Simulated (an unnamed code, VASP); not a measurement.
# Cross-check of PtSe2 between VASP and the unnamed code, part 2 of 2

One calculation is typed for both programs; each brings its own data sets. How far apart do they land? The cell is taken from a series of runs on this material, whose earlier steps may have relaxed, scaled, displaced or heated it; both programs get it as it stands.

VASP 6.6.1 and the unnamed code.

So far: Set-up; VASP: zone-centre phonons, PBE, pair 1.

## (3) the unnamed code: zone-centre phonons, PBE, pair 1

Level of this step: the unnamed code beside VASP: Kohn-Sham DFT, plane waves, PBE (unnamed code).

The unnamed code runs on its PAW soft_1 files.

The same cell, functional and mesh now go to the unnamed code, which takes its cutoff from its data sets.

input.yaml

```yaml
crystal:
  lattice:
    - [3.785637032, 0.0, 0.0]
    - [-1.892818516, 3.2784578392, 0.0]
    - [0.0, 0.0, 29.9272]
  atoms:
    - { symbol: Pt, position: [0.0, 0.0, 0.3341441899] }
    - { symbol: Se, position: [0.3333333333, 0.6666666667, 0.3771639509] }
    - { symbol: Se, position: [0.6666666667, 0.3333333333, 0.2911244289] }
  periodic: [true, true, false]
kpoints:
  mp_grid: { grid: [9, 9, 1] }
hamiltonian:
  xc: pbe
  pseudopotentials: { kind: paw, paw: { folder: soft_1 } }
scf:
  occupations: { method: fixed }
output:
  eigenvalues: true
phonons:
  method: dfpt
```

Started as:

```bash
$ dft run input.yaml --threads 4 --pin off --max-ram 16384MiB --backend cpu --events-out ev --progress --plain --runs-dir out
```

Numbers of over 12 decimals in the logs are rounded to 6 here.

Log:

```text
Warning: crystal.symmetry: narrowed to the stabiliser of the run's FFT grids — unitary ops 12 → 6. A phonons.method: dfpt run fills in the rows of the dynamical matrix that it does not solve by its symmetry operations, which is exact only for operations that map its FFT grids onto themselves: filled in by any other, the frequencies could depend on the order in which like atoms are typed, or, by more than the grids' own error, on where the crystal sits among the grids' points. Excluded: 6 operations. The run can therefore solve more perturbations, solve them on more k-points, or both, and cost more. [rest of the remark cut]
Engine: dft, aarch64-unknown-linux-gnu
Pseudopotentials: kind: paw
Pseudopotential: Pt, paw, valence charge 18, recommended cutoff 420 eV (normal), soft_1/Pt.paw
Pseudopotential: Se, paw, valence charge 16, recommended cutoff 420 eV (normal), soft_1/Se.paw
Functional definition: PBE
  parameter kappa = 0.804
  parameter beta = 0.066725
  exchange = pbe_x(kappa = kappa, mu = beta*pi^2/3)
  correlation = pbe_c(beta = beta)
Crystal: 3 atoms, lattice volume = 371.428 Å³
Basis set: ecut = 420 eV, 7265 PW (Γ), exchange–correlation on 54×54×432 points (8 copies of the dense FFT grid, shifted against one another)
Bands: 30, of which v1, the nominal top of the filled ones, is band 25 counted from 1 (24 counted from 0)
Symmetry: 12 space group operations
k-points: 25 of 81 (irreducible under 2 space group operations, time reversal used)
Non-local potential: Pt, projectors of the file, l = 0: 3, l = 1: 2, l = 2: 2, l = 3: 1
Non-local potential: Se, projectors of the file, l = 0: 2, l = 1: 2, l = 2: 3, l = 3: 1
PAW form: soft (Blöchl's): semilocal exchange-correlation on the pseudo side does not see the compensation charge
PAW one-centre angular grid: Pt, 590 points (default); XC on 64 Gauss nodes
PAW one-centre angular grid: Se, 590 points (default); XC on 64 Gauss nodes
Initial density: superposition of atomic densities (neutral atoms: chi_scale 0, normalization atom)
Initial wavefunctions: pseudopotential atomic-orbital guess
Functional: x = pbe(κ = 0.804, μ = 0.219515), c = pbe(β = 0.066725)
SCF iter   1: F=—  HF=-23464.882872 eV  |F-HF|=—  |Δ(HF+E_count)|=         —  Δρ=3.33e-2  dr2=4.62e0  ethr=3.10e-3  ⟨swp⟩=6.1  Hψ=3127  notcnv=0  defer=73
preconditioner: auto → Resta (q_TF=auto, 1.953 Å⁻¹)  ε∞=2.0  [insulator: Δε(μ)=1.582 eV  Ē_g=9.190 eV  n_scr=36 (ndim 8)  ℏωp=9.0 eV  f_vac=0.789  ε∞_Penn≈2.0  vacuum switching on, ρ_ref=6.1e-3 e/Å³]
SCF iter   2: F=—  HF=-23464.760369 eV  |F-HF|=—  |Δ(HF+E_count)|=   1.23e-1  Δρ=2.20e-2  dr2=3.64e0  ethr=3.10e-3  ⟨swp⟩=4.1  Hψ=2020  notcnv=0  defer=75
SCF iter   3: F=—  HF=-23464.080839 eV  |F-HF|=—  |Δ(HF+E_count)|=   6.80e-1  Δρ=7.96e-3  dr2=9.52e-2  ethr=3.10e-3  ⟨swp⟩=3.0  Hψ=1531  notcnv=0  defer=75
SCF iter   4: F=—  HF=-23464.064461 eV  |F-HF|=—  |Δ(HF+E_count)|=   1.64e-2  Δρ=7.46e-4  dr2=1.69e-3  ethr=1.90e-4  ⟨swp⟩=3.0  Hψ=1483  notcnv=0  defer=75
SCF iter   5: F=—  HF=-23464.064125 eV  |F-HF|=—  |Δ(HF+E_count)|=   3.36e-4  Δρ=2.40e-4  dr2=1.52e-4  ethr=3.38e-6  ⟨swp⟩=4.2  Hψ=1914  notcnv=0  defer=75
SCF iter   6: F=—  HF=-23464.064194 eV  |F-HF|=—  |Δ(HF+E_count)|=   6.98e-5  Δρ=5.94e-5  dr2=1.78e-5  ethr=3.05e-7  ⟨swp⟩=3.9  Hψ=1582  notcnv=0  defer=75
SCF iter   7: F=—  HF=-23464.064197 eV  |F-HF|=—  |Δ(HF+E_count)|=   2.31e-6  Δρ=1.69e-5  dr2=1.37e-6  ethr=3.56e-8  ⟨swp⟩=2.5  Hψ=1347  notcnv=0  defer=75
SCF iter   8: F=—  HF=-23464.064297 eV  |F-HF|=—  |Δ(HF+E_count)|=   9.99e-5  Δρ=6.05e-6  dr2=9.80e-8  ethr=2.74e-9  ⟨swp⟩=4.0  Hψ=1886  notcnv=0  defer=74
SCF iter   9: F=—  HF=-23464.064297 eV  |F-HF|=—  |Δ(HF+E_count)|=   7.00e-8  Δρ=1.66e-6  dr2=1.50e-8  ethr=1.96e-10  ⟨swp⟩=2.7  Hψ=1427  notcnv=0  defer=74
SCF iter  10: F=—  HF=-23464.064297 eV  |F-HF|=—  |Δ(HF+E_count)|=   3.51e-9  Δρ=1.90e-7  dr2=3.18e-10  ethr=2.99e-11  ⟨swp⟩=3.1  Hψ=1242  notcnv=0  defer=74
SCF iter  11: F=-23464.064297 eV  HF=-23464.064297 eV  |F-HF|=6.18e-11  |Δ(HF+E_count)|=  3.64e-10  Δρ=9.26e-8  dr2=4.97e-11  ethr=1.00e-12  ⟨swp⟩=26.6  Hψ=7392  notcnv=0
SCF 1 converged in 11 iterations: F = -23464.064297 eV  dr2 = 4.97e-11
  greatest PAW one-centre occupation: 1.000 electrons in one spin orbital (limit 2), on the Pt atom at site 0 (counted from 0), in its partial waves of l = 0
DFPT response loops at Γ: preconditioner auto → none (the input reference at scf.mixing.eps_inf says where Resta's filter doesn't serve); β = 0.50; Broyden in place of MSR1
SCF converged after 11 iterations
Free energy (F): -23464.064297 eV
Harris-Foulkes:  -23464.064297 eV  (|F-HF|=6.18e-11)
Internal energy: -23464.064297 eV  (E = F + TS)
E sigma→0 (E₀):  -23464.064297 eV
Fermi energy:    -5.768612 eV
--- Per-component energies (eV) ---
  E_band       = -1846.932238
  E_kinetic    = 814.844933
  E_local      = -119778.317365  (includes V_loc(G=0)·N_el)
  E_nonlocal   = -504.425101
  E_hartree    = 59383.369311
  E_xc         = -401.420729
  E_vxc        = -450.620696  (∫ρ·V_xc dr)
  E_paw        = -13744.505472  (= ΣΔE_a)
  E_vpaw       = -695.153470  (= ΣTr[D̂ρ^β])
  E_aug_tail   = 0.000368  (compensation charges beyond the density's cutoff)
  E_ewald      = 50766.389758
  E_smearing   = -0.000000  (= −TS)
  E_closure    = -0.000000  (closes the sum)
  Σ components = -23464.064297   (vs F -23464.064297, Δ=0.00e0)
--- Band table (eV; the first three rows and the last of 25) ---
  k-point 0: bands = [... 21 lower, -6.8722, -6.2364, -5.8066, -5.8066, -2.8436, -2.8436, -1.2604 (-1.2605°), -0.4760, ... 1 higher]
  k-point 1: bands = [... 21 lower, -7.3086, -6.0246, -5.8357, -5.8170, -3.5789, -3.0150, -0.8160 (-0.8161°), -0.2579, ... 1 higher]
  k-point 2: bands = [... 21 lower, -7.8094, -6.1420, -6.0483, -5.7965, -4.3851, -3.2099, -0.1137 (-0.1140°), 0.0301, ... 1 higher]
  k-point 24: bands = [... 21 lower, -7.9135, -7.2573, -6.9985, -5.9699, -4.1426, -3.6342, 0.2813 (0.2813°), 0.9106, ... 1 higher]
  ° read free of the cell's end (the report's vacuum.weakly_bound_levels)
--- Phonons (Γ-DFPT): 6 representative perturbations + reference, on 25 of 81 k-points (Σ response iterations 29) ---
  ASR residual: 3.878e-4 → 0.000e0 eV/Å²; symmetrization residual: 1.054e-4 eV/Å²
  The last average, over the group as it would stand without the narrowing to the FFT grids, took up to 7.544e-6 eV/Å² of the zone centre's force constants
  ASR residual per site (eV/Å²): 3.88e-4 9.68e-5 1.02e-4
  Γ frequencies (cm⁻¹): 0.00 0.00 0.00 168.86 168.86 194.33 208.57 208.57 221.02
  non-analytic LO–TO correction: not included (Born effective charges unavailable; polar crystals: no LO–TO splitting at Γ)
```

Run time: 56 s. Hardware: 4 threads of Arm Neoverse V2, shared host; peak memory 1.4 GiB.

## (4) Comparison

Known differences besides the potentials themselves: fixed occupations in the unnamed code, narrow Gaussian smearing in VASP; the unnamed code cuts the interaction across the vacuum, VASP repeats the sheet with a dipole correction (LDIPOL); the data sets hold 50 valence electrons in the unnamed code (on its PAW soft_1 files) and 22 in VASP; the cutoff is 420 eV in the unnamed code and 500 eV in VASP. Total energies have different zeros and are not compared.

Both answers:

```csv
quantity,unnamed code,VASP,difference
optical mode 1 to 2 (cm⁻¹),168.9,168.9,-0.04 %
optical mode 3 (cm⁻¹),194.3,194.7,-0.20 %
optical mode 4 to 5 (cm⁻¹),208.6,208.9,-0.17 %
optical mode 6 (cm⁻¹),221.0,222.2,-0.51 %
```

Modes are paired by rising frequency, not by their patterns, so a pair may set unlike modes beside each other; they are those without the splitting of longitudinal modes. Where the cell holds vacuum, a pressure given here is an average over it and none of the material.

## (5) VASP: zone-centre phonons, PBE, pair 2

Second derivatives magnify differences that forces hide, and they need a tight electronic threshold.

INCAR

```
SYSTEM = PtSe2
PREC = Accurate
ENCUT = 500
EDIFF = 1E-08
NELM = 120
ISMEAR = 0
SIGMA = 0.01
LREAL = .FALSE.
ALGO = Normal
GGA = PE
NBANDS = 17
LASPH = .TRUE.
LORBIT = 11
LWAVE = .FALSE.
LCHARG = .FALSE.
ISIF = 2
LDIPOL = .TRUE.
IDIPOL = 3
DIPOL = 0.5 0.5 0.334
LVHAR = .TRUE.
IBRION = 8
GGA_COMPAT = .FALSE.
EFERMI = MIDGAP
NELMDL = -8
KPAR = 2
```

POSCAR

```
PtSe2
1.0
    3.8231185868      0.0000000000      0.0000000000
   -1.9115592934      3.2459978606      0.0000000000
    0.0000000000      0.0000000000     29.9272000000
Pt Se
1 2
Direct
    0.0000000000      0.0000000000      0.3341441899
    0.3352755788      0.6705511576      0.3771708472
    0.6647244212      0.3294488424      0.2911175326
```

KPOINTS

```
Automatic mesh
0
Gamma
9 9 1
0 0 0
```

Potentials, in the order of the species: Pt and Se (PBE family, release 64).

Started as:

```bash
$ mpirun -np 2 vasp_std
```

Log:

```text
[... set-up lines as in an earlier step ...]
 entering main loop
       N       E                     dE             d eps       ncg     rms          rms(c)
DAV:   1     0.172413004492E+03    0.17241E+03   -0.65474E+03   850   0.870E+02
DAV:   2     0.521280071963E+01   -0.16720E+03   -0.15975E+03  1469   0.153E+02
DAV:   3    -0.148187672350E+02   -0.20032E+02   -0.19919E+02  1103   0.683E+01
DAV:   4    -0.151343077592E+02   -0.31554E+00   -0.31492E+00  1118   0.103E+01
[...]
DAV:  29    -0.142852076901E+02   -0.62899E-07    0.25995E-10   870   0.903E-05    0.481E-05
DAV:  30    -0.142852077437E+02   -0.53614E-07    0.12954E-10   789   0.845E-05    0.510E-05
DAV:  31    -0.142852077503E+02   -0.65827E-08    0.79496E-10   918   0.292E-05
   1 F= -.14285208E+02 E0= -.14285208E+02  d E =0.000000E+00
 Linear response reoptimize wavefunctions to high precision
DAV:   1    -0.142852077569E+02   -0.66448E-08    0.77723E-10   728   0.284E-05
DAV:   2    -0.142852077569E+02    0.00000E+00    0.81980E-10   973   0.891E-06
 Linear response DOF=           6
 Linear response progress:
[...]
RMM:  12    -0.754115597416E-01   -0.17242E-07   -0.55048E-08  1605   0.168E-05    0.307E-06
RMM:  13    -0.754115707498E-01   -0.11008E-07   -0.36147E-08  1501   0.150E-05    0.108E-06
RMM:  14    -0.754115728477E-01   -0.20979E-08   -0.26342E-08  1499   0.116E-05    0.874E-07
 first order change of Fermi-energy   0.68630E+00
 force on displaced ion       2 direction 2 :   0.000  -7.782  -0.081
 Linear response progress:
  Degree of freedom:   6/  6
       N       E                     dE             d eps       ncg     rms          rms(c)
RMM:   1    -0.118480416583E+00   -0.11848E+00    0.24771E-02  2262   0.153E+00
RMM:   2    -0.109561350111E+00    0.89191E-02   -0.44705E-03  1487   0.389E-01    0.234E-01
RMM:   3    -0.107719723020E+00    0.18416E-02   -0.13557E-02  1550   0.416E-01    0.214E-01
RMM:   4    -0.105674567239E+00    0.20452E-02   -0.15793E-03  1482   0.166E-01    0.815E-02
[...]
RMM:  23    -0.106013134176E+00   -0.32249E-07   -0.48185E-09  1454   0.166E-05    0.231E-07
RMM:  24    -0.106013151496E+00   -0.17320E-07   -0.76466E-09  1496   0.165E-05    0.131E-07
RMM:  25    -0.106013158428E+00   -0.69325E-08   -0.48591E-09  1464   0.164E-05    0.545E-08
 first order change of Fermi-energy   0.29057E+00
 force on displaced ion       2 direction 3 :  -0.000  -0.088  -9.587
 Linear response finished
```

Parts of OUTCAR (step 5):

```text
  Total       -1.1219753     -0.3079434     -0.0179727      0.0000000     -0.0007501      0.0000000
  in kB       -4.8401832     -1.3284628     -0.0775340      0.0000000     -0.0032361      0.0000000
  external PRESSURE =      -2.0820600 kB  Pullay stress =       0.0000000 kB

 POSITION                                       TOTAL-FORCE (eV/Angst)
 -----------------------------------------------------------------------------------
      0.00000      0.00000     10.00000         0.000000      0.000000     -0.000000
      0.00000      2.17661     11.28767        -0.000000     -0.000303     -0.001623
      1.91156      1.06939      8.71233         0.000000      0.000303      0.001623
 -----------------------------------------------------------------------------------
    total drift:                                0.000000     -0.000001     -0.000041

[... 2 further parts left out ...]
```

## (6) the unnamed code: zone-centre phonons, PBE, pair 2

The same cell, functional and mesh now go to the unnamed code, which takes its cutoff from its data sets.

The cell is taken from a series of runs on this material, whose earlier steps may have relaxed, scaled, displaced or heated it; both programs get it as it stands.

input.yaml, the sections that differ from step 3:

```yaml
crystal:
  lattice:
    - [3.8231185868, 0.0, 0.0]
    - [-1.9115592934, 3.2459978606, 0.0]
    - [0.0, 0.0, 29.9272]
  atoms:
    - { symbol: Pt, position: [0.0, 0.0, 0.3341441899] }
    - { symbol: Se, position: [0.3352755788, 0.6705511576, 0.3771708472] }
    - { symbol: Se, position: [0.6647244212, 0.3294488424, 0.2911175326] }
  periodic: [true, true, false]
# kpoints, hamiltonian, scf, output, phonons: as in step 3
```

Started as:

```bash
$ dft run input.yaml --threads 4 --pin off --max-ram 16384MiB --backend cpu --events-out ev --progress --plain --runs-dir out
```

Log:

```text
[...]
Crystal: 3 atoms, lattice volume = 371.392 Å³
Basis set: ecut = 420 eV, 7257 PW (Γ), exchange–correlation on 54×54×432 points (8 copies of the dense FFT grid, shifted against one another)
Bands: 30, of which v1, the nominal top of the filled ones, is band 25 counted from 1 (24 counted from 0)
Symmetry: 4 space group operations
[...]
k-point 24: bands = [... 21 lower, -7.9689, -7.2104, -7.0008, -5.9884, -4.1207, -3.6907, 0.3691 (0.3691°), 0.9059, ... 1 higher]
  ° read free of the cell's end (the report's vacuum.weakly_bound_levels)
[...]
ASR residual: 3.800e-4 → 0.000e0 eV/Å²; symmetrization residual: 2.055e-5 eV/Å²
[...]
ASR residual per site (eV/Å²): 3.80e-4 1.02e-4 9.58e-5
  Γ frequencies (cm⁻¹): 0.00 0.00 0.00 167.16 170.32 194.36 206.23 210.44 221.05
[...]
[key lines of the parts left out:]
SCF converged after 11 iterations
Free energy (F): -23464.060320 eV
Fermi energy:    -5.736958 eV
```

Run time: 76 s. Hardware: 4 threads of Arm Neoverse V2, shared host; peak memory 1.4 GiB.

## (7) Comparison

What differs besides the data sets and the points named for the pairs above, as far as they apply: the data sets hold 50 valence electrons in the unnamed code (on its PAW soft_1 files) and 22 in VASP. Total energies have different zeros and are not compared.

The two programs side by side:

```csv
quantity,unnamed code,VASP,difference
optical mode 1 (cm⁻¹),167.2,167.2,-0.01 %
optical mode 2 (cm⁻¹),170.3,170.2,+0.04 %
optical mode 3 (cm⁻¹),194.4,194.7,-0.20 %
optical mode 4 (cm⁻¹),206.2,206.6,-0.20 %
optical mode 5 (cm⁻¹),210.4,210.8,-0.17 %
optical mode 6 (cm⁻¹),221.1,222.3,-0.55 %
```

Modes are paired by rising frequency, not by their patterns, so a pair may set unlike modes beside each other; they are those without the splitting of longitudinal modes. Where the cell holds vacuum, a pressure given here is an average over it and none of the material.

## (8) What came out

| Property | Result |
| --- | --- |
| r.m.s. difference of the optical zone-centre modes, each program's sorted by frequency (zone-centre phonons, PBE, pair 1) | 0.54 cm⁻¹ |
| difference in optical mode 6 (zone-centre phonons, PBE, pair 1) | -0.5 % |
| r.m.s. difference of the optical zone-centre modes, each program's sorted by frequency (zone-centre phonons, PBE, pair 2) | 0.57 cm⁻¹ |
| difference in optical mode 6 (zone-centre phonons, PBE, pair 2) | -0.5 % |

What this shows: The r.m.s. difference of the optical zone-centre modes, each program's sorted by frequency is 0.54 cm⁻¹ (zone-centre phonons, PBE, pair 1). The data sets hold unlike numbers of valence electrons (50 in the unnamed code and 22 in VASP), so part of the differences may come from the potentials. Among the rows given in per cent, the largest difference of the zone-centre phonons, PBE, pair 1 pair is in optical mode 6, -0.5 %. Among the rows given in per cent, the largest difference of the zone-centre phonons, PBE, pair 2 pair is in optical mode 6, -0.5 %. How closely two codes agree says nothing of how well the functional describes the real material.

## Rerun: the dipole correction in a response run

The input of VASP's phonon run in step 5 combines linear response (IBRION = 8) with the dipole correction (LDIPOL). VASP doesn't warn of that, but in this version the combination can spoil the modes that move atoms along the normal.

The rerun leaves the dipole correction out. Changes to INCAR:

```diff
-LDIPOL = .TRUE.
-IDIPOL = 3
-DIPOL = 0.5 0.5 0.334
-LVHAR = .TRUE.
-KPAR = 2
+KPAR = 8
```

KPAR shares the k points among the ranks. Before and after:

| run | LDIPOL |
| --- | --- |
| first run | on |
| rerun | off |
| finite displacements | on |

The modes in cm⁻¹, with imaginary ones negative and each column sorted, so that a row need not be the same vibration throughout:

| no. | first run | rerun | finite displacements | unnamed code, unchanged |
| --- | --- | --- | --- | --- |
| 1 | -3.9 | 0.0 | 0.0 | 0.0 |
| 2 | 0.0 | 0.0 | 0.0 | 0.0 |
| 3 | 0.0 | 0.0 | 0.0 | 0.0 |
| 4 | 167.2 | 167.2 | 167.2 | 167.2 |
| 5 | 170.2 | 170.2 | 170.3 | 170.3 |
| 6 | 194.7 | 194.5 | 194.5 | 194.4 |
| 7 | 206.6 | 206.6 | 206.7 | 206.2 |
| 8 | 210.8 | 210.8 | 210.8 | 210.4 |
| 9 | 222.3 | 221.5 | 221.5 | 221.1 |

Finite displacements (IBRION = 6) are an independent check, and do work with the dipole correction. Row by row, the rerun and that check differ by at most 0.1 cm⁻¹. The first run was on 2 MPI ranks of AMD EPYC 7R43 (Zen 3), shared host. The new runs used another build of VASP 6.6.1, on 8 MPI ranks of AMD EPYC (Zen 4) in a virtual machine, shared host.

Other runs of this study shared this setting, and were rerun too (modes are numbered from the lowest):

| run | quantity | first | rerun |
| --- | --- | --- | --- |
| PBE phonon run, first cell vector 3.786 Å | mode 1 (cm⁻¹) | -3.9 | 0.0 |
|  | mode 9 (cm⁻¹) | 222.2 | 221.3 |

Row by row, the first run and the rerun differ by at most 3.9 cm⁻¹. Row by row, the rerun and the unnamed code differ by at most 0.5 cm⁻¹. The other numbers above are still those of the first settings.

[Lines on the potential files, build, host, timing and source positions are cut from VASP's logs without a mark.]

[Logs are printed without paths, hosts, clocks, repeated set-up lines and the standing remarks that a program may print on its own settings, such as how far it seeks lower states.]

[Hosts, paths, dates, database ids (printed as entryN), source tags and the programs' standing remarks are cut or masked in the printed files.]

[VASP runs that did not converge can be left out without a line of their own.]
